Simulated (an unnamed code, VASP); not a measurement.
# GaN in two plane-wave programs, part 2 of 3

Wanted: the spread between two codes on one cell, functional and k mesh. The cell is taken from a series of runs on this material, whose earlier steps may have relaxed, scaled, displaced or heated it; both programs get it as it stands.

VASP 6.6.1 and the unnamed code.

So far: Starting point; VASP: zone-centre phonons, LDA.

## 2. VASP: zone-centre phonons, LDA (continued)

Level of this step: LDA; plane waves and PAW (Ga_d, N) (VASP).

From OUTCAR (step 2):

```text
ion  position               nearest neighbor table
   1  0.333  0.667  0.999-   4 1.95   4 1.95   4 1.95   3 1.96
   2  0.667  0.333  0.499-   3 1.95   3 1.95   3 1.95   4 1.96
   3  0.333  0.667  0.376-   2 1.95   2 1.95   2 1.95   1 1.96
   4  0.667  0.333  0.876-   1 1.95   1 1.95   1 1.95   2 1.96

  LATTYP: Found a hexagonal cell.
 ALAT       =     3.1911292811
 C/A-ratio  =     1.6315221805

 Subroutine GETGRP returns: Found 12 space group operations
 (whereof  6 operations were pure point group operations)

The static configuration has the point symmetry C_3v.
 The point group associated with its full space group is C_6v.

 Found     21 irreducible k-points:

   k-points           NKPTS =     21   k-points in BZ     NKDIM =     21   number of bands    NBANDS=     24

   dimension x,y,z NGX =    28 NGY =   28 NGZ =   42
   dimension x,y,z NGXF=    56 NGYF=   56 NGZF=   84

   ENCUT  =  600.0 eV  44.10 Ry    6.64 a.u.   6.37  6.37 10.40*2*pi/ulx,y,z

   NELECT =      36.0000    total number of electrons

 k-points in reciprocal lattice and weights: Automatic mesh
   0.00000000  0.00000000  0.00000000       0.007
   0.16666667  0.00000000  0.00000000       0.042
   0.33333333  0.00000000  0.00000000       0.042
   0.50000000  0.00000000  0.00000000       0.021
   0.16666667  0.16666667  0.00000000       0.042
   0.33333333  0.16666667  0.00000000       0.083
   0.33333333  0.33333333  0.00000000       0.014
   0.00000000  0.00000000  0.25000000       0.014
   0.16666667  0.00000000  0.25000000       0.083
[...]
0.33333333  0.16666667  0.50000000       0.083
   0.33333333  0.33333333  0.50000000       0.014

 average (electrostatic) potential at core
       1 -64.7928       2 -64.7928       3 -62.0200       4 -62.0200

  Total       -1.8264832     -1.8264832     -1.8792721      0.0000000      0.0000000      0.0000000
  in kB      -63.7337465    -63.7337465    -65.5757766      0.0000000      0.0000000      0.0000000
  external PRESSURE =     -64.3477565 kB  Pullay stress =       0.0000000 kB

  energy-cutoff  :      600.00
  volume of cell :       45.92
      direct lattice vectors                 reciprocal lattice vectors
     3.191129281  0.000000000  0.000000000     0.313368689  0.180923497  0.000000000
    -1.595564641  2.763599024  0.000000000     0.000000000  0.361846994  0.000000000
     0.000000000  0.000000000  5.206398203     0.000000000  0.000000000  0.192071363

 POSITION                                       TOTAL-FORCE (eV/Angst)
 -----------------------------------------------------------------------------------
     -0.00000      1.84240      5.20351         0.000000      0.000000     -0.017743
      1.59556      0.92120      2.60031         0.000000     -0.000000     -0.017743
     -0.00000      1.84240      1.95529        -0.000000      0.000000      0.017743
      1.59556      0.92120      4.55849         0.000000      0.000000      0.017743
 -----------------------------------------------------------------------------------
    total drift:                               -0.000000     -0.000000     -0.000346

 MACROSCOPIC STATIC DIELECTRIC TENSOR (including local field effects in DFT)
 ------------------------------------------------------
           6.270891    -0.000000     0.000000
          -0.000000     6.270891     0.000000
           0.000000     0.000000     6.251150
 ------------------------------------------------------

 PIEZOELECTRIC TENSOR (including local field effects)  for field in x, y, z        (C/m^2)
          XX          YY          ZZ          XY          YZ          ZX
  --------------------------------------------------------------------------------
  x     0.00000     0.00000     0.00000    -0.00000    -0.00000     0.56351
  y    -0.00000    -0.00000    -0.00000    -0.00000     0.56351    -0.00000
  z     0.50657     0.50657    -1.02833    -0.00000     0.00000     0.00000

 BORN EFFECTIVE CHARGES (including local field effects) (in |e|, cummulative output)
 ---------------------------------------------------------------------------------
 ion    1
    1     2.62388    -0.00000     0.00000
    2    -0.00000     2.62388    -0.00000
    3     0.00000     0.00000     2.74094
 ion    2
    1     2.62388    -0.00000    -0.00000
    2    -0.00000     2.62388     0.00000
    3     0.00000     0.00000     2.74094
 ion    3
    1    -2.62388     0.00000     0.00000
    2     0.00000    -2.62388     0.00000
    3    -0.00000    -0.00000    -2.74094
 ion    4
    1    -2.62388     0.00000    -0.00000
    2     0.00000    -2.62388     0.00000
    3     0.00000     0.00000    -2.74094

 Eigenvectors and eigenvalues of the dynamical matrix
 ----------------------------------------------------

   1 f  =   20.064480 THz   126.068847 2PiTHz  669.279020 cm-1    82.979985 meV
             X         Y         Z           dx          dy          dz
     -0.000000  1.842399  5.203508     0.000000   -0.000000    0.021753
      1.595565  0.921200  2.600309     0.000000   -0.000000   -0.021753
     -0.000000  1.842399  1.955290     0.000000   -0.000000   -0.706772
      1.595565  0.921200  4.558489    -0.000000    0.000000    0.706772

   2 f  =   16.183896 THz   101.686416 2PiTHz  539.836652 cm-1    66.931184 meV
             X         Y         Z           dx          dy          dz
     -0.000000  1.842399  5.203508    -0.156228    0.179722   -0.000000
      1.595565  0.921200  2.600309     0.156228   -0.179722   -0.000000
     -0.000000  1.842399  1.955290    -0.436803    0.502490    0.000000
      1.595565  0.921200  4.558489     0.436803   -0.502490    0.000000

   3 f  =   16.183896 THz   101.686416 2PiTHz  539.836652 cm-1    66.931184 meV
             X         Y         Z           dx          dy          dz
     -0.000000  1.842399  5.203508     0.179722    0.156228    0.000000
      1.595565  0.921200  2.600309    -0.179722   -0.156228    0.000000
     -0.000000  1.842399  1.955290     0.502490    0.436803   -0.000000
      1.595565  0.921200  4.558489    -0.502490   -0.436803   -0.000000

   4 f  =   16.004428 THz   100.558785 2PiTHz  533.850245 cm-1    66.188965 meV
             X         Y         Z           dx          dy          dz
     -0.000000  1.842399  5.203508    -0.189802    0.218346   -0.000000
      1.595565  0.921200  2.600309    -0.189802    0.218346   -0.000000
     -0.000000  1.842399  1.955290     0.423294   -0.486952    0.000000
      1.595565  0.921200  4.558489     0.423294   -0.486952    0.000000

   5 f  =   16.004428 THz   100.558785 2PiTHz  533.850245 cm-1    66.188965 meV
             X         Y         Z           dx          dy          dz
     -0.000000  1.842399  5.203508    -0.218346   -0.189802   -0.000000
      1.595565  0.921200  2.600309    -0.218346   -0.189802   -0.000000
     -0.000000  1.842399  1.955290     0.486952    0.423294    0.000000
      1.595565  0.921200  4.558489     0.486952    0.423294    0.000000

   6 f  =   15.374381 THz    96.600087 2PiTHz  512.834159 cm-1    63.583303 meV
             X         Y         Z           dx          dy          dz
     -0.000000  1.842399  5.203508    -0.000000    0.000000    0.289057
      1.595565  0.921200  2.600309    -0.000000    0.000000    0.289057
     -0.000000  1.842399  1.955290     0.000000   -0.000000   -0.645326
      1.595565  0.921200  4.558489     0.000000   -0.000000   -0.645326

   7 f  =    9.779223 THz    61.444669 2PiTHz  326.199760 cm-1    40.443598 meV
             X         Y         Z           dx          dy          dz
     -0.000000  1.842399  5.203508    -0.000000   -0.000000   -0.706772
      1.595565  0.921200  2.600309    -0.000000    0.000000    0.706772
     -0.000000  1.842399  1.955290    -0.000000    0.000000   -0.021753
      1.595565  0.921200  4.558489     0.000000   -0.000000    0.021753

   8 f  =    4.233426 THz    26.599397 2PiTHz  141.211875 cm-1    17.508033 meV
             X         Y         Z           dx          dy          dz
     -0.000000  1.842399  5.203508     0.436772   -0.502517   -0.000000
      1.595565  0.921200  2.600309    -0.436772    0.502517   -0.000000
     -0.000000  1.842399  1.955290    -0.156217    0.179732   -0.000000
      1.595565  0.921200  4.558489     0.156217   -0.179732   -0.000000

   9 f  =    4.233426 THz    26.599397 2PiTHz  141.211875 cm-1    17.508033 meV
             X         Y         Z           dx          dy          dz
     -0.000000  1.842399  5.203508    -0.502517   -0.436772    0.000000
      1.595565  0.921200  2.600309     0.502517    0.436772    0.000000
     -0.000000  1.842399  1.955290     0.179732    0.156217    0.000000
      1.595565  0.921200  4.558489    -0.179732   -0.156217    0.000000

  10 f/i=    0.002475 THz     0.015548 2PiTHz    0.082542 cm-1     0.010234 meV
             X         Y         Z           dx          dy          dz
     -0.000000  1.842399  5.203508    -0.000000   -0.000000    0.645326
      1.595565  0.921200  2.600309    -0.000000   -0.000000    0.645326
     -0.000000  1.842399  1.955290    -0.000000   -0.000000    0.289057
      1.595565  0.921200  4.558489    -0.000000   -0.000000    0.289057

  11 f/i=    0.003682 THz     0.023135 2PiTHz    0.122818 cm-1     0.015227 meV
             X         Y         Z           dx          dy          dz
     -0.000000  1.842399  5.203508    -0.159639    0.625152    0.000000
      1.595565  0.921200  2.600309    -0.159639    0.625152    0.000000
     -0.000000  1.842399  1.955290    -0.071581    0.280314    0.000000
      1.595565  0.921200  4.558489    -0.071581    0.280314    0.000000

  12 f/i=    0.003682 THz     0.023135 2PiTHz    0.122818 cm-1     0.015227 meV
             X         Y         Z           dx          dy          dz
     -0.000000  1.842399  5.203508     0.625152    0.159639    0.000000
      1.595565  0.921200  2.600309     0.625152    0.159639    0.000000
     -0.000000  1.842399  1.955290     0.280314    0.071581    0.000000
      1.595565  0.921200  4.558489     0.280314    0.071581    0.000000

 MACROSCOPIC STATIC DIELECTRIC TENSOR IONIC CONTRIBUTION
 ------------------------------------------------------
           4.438983    -0.000000     0.000000
          -0.000000     4.438983    -0.000000
           0.000000    -0.000000     5.252701
 ------------------------------------------------------

 ELASTIC MODULI CONTR FROM IONIC RELAXATION (kBar)
 Direction    XX          YY          ZZ          XY          YZ          ZX
 --------------------------------------------------------------------------------
 XX        -491.1770    230.2634    243.9328      0.0000     -0.0000      0.0000
 YY         230.2634   -491.1770    243.9328      0.0000      0.0000     -0.0000
 ZZ         243.9328    243.9328   -456.1145     -0.0000     -0.0000      0.0000
 XY           0.0000      0.0000     -0.0000   -360.7202     -0.0000      0.0000
 YZ          -0.0000      0.0000     -0.0000     -0.0000   -112.4299      0.0000
 ZX           0.0000     -0.0000      0.0000      0.0000      0.0000   -123.3867
 --------------------------------------------------------------------------------

 PIEZOELECTRIC TENSOR IONIC CONTR  for field in x, y, z        (C/m^2)
          XX          YY          ZZ          XY          YZ          ZX
  --------------------------------------------------------------------------------
  x     0.00000    -0.00000     0.00000     0.00000     0.00000    -0.69638
  y    -0.00000     0.00000    -0.00000    -0.00000    -0.66474     0.00000
  z    -0.77893    -0.77893     1.45647     0.00000     0.00000    -0.00000
```

## Rerun: too coarse a k mesh for the dielectric tensor

The dielectric tensor of VASP's phonon run of GaN at LDA comes from a 6×6×4 mesh. It converges far more slowly with the k mesh than the energy does, because the transitions with the least energy weigh most and often lie in a small part of the zone. VASP doesn't warn of that, so only denser meshes can show it.

The rerun has a denser mesh (without the modes, to save time). Changes to INCAR:

```diff
-IBRION = 8
```

KPOINTS:

```
Automatic mesh
0
Gamma
18 18 12
0 0 0
```

The runs of the test:

| run | k mesh | ε∞ xx | ε∞ zz | Born charge xx of the first Ga (e) | Born charge xx of the first N (e) |
| --- | --- | --- | --- | --- | --- |
| first run | 6×6×4 | 6.271 | 6.251 | 2.624 | -2.624 |
| the same again | 6×6×4 | 6.271 | 6.251 | 2.624 | -2.624 |
| test | 9×9×6 | 5.830 | 5.982 | 2.598 | -2.598 |
| test | 12×12×8 | 5.768 | 5.940 | 2.596 | -2.596 |
| rerun | 18×18×12 | 5.754 | 5.931 | 2.595 | -2.595 |

The last step of the series changes these results by at most 0.015 in ε∞ and 0.001 e, which is about how well the rerun is converged in this setting. The first run was on 2 MPI ranks of Intel Xeon 6975P-C (Granite Rapids), shared host. The new runs used another build of VASP 6.6.1, on 16 MPI ranks of AMD EPYC (Zen 4) in a virtual machine, shared host.

ε∞ xx goes from 6.271 to 5.754 (-8.2 %) and ε∞ zz goes from 6.251 to 5.931 (-5.1 %). These values supersede the first ones. Other numbers and conclusions that rest on the first run may be off too.

[end of part 2 of 3]

[Lines on the potential files, build, host, timing and source positions are cut from VASP's logs without a mark.]

[Logs are printed without paths, hosts, clocks, repeated set-up lines and the standing remarks that a program may print on its own settings, such as how far it seeks lower states.]

[Hosts, paths, dates, database ids (printed as entryN), source tags and the programs' standing remarks are cut or masked in the printed files.]

[VASP runs that did not converge can be left out without a line of their own.]
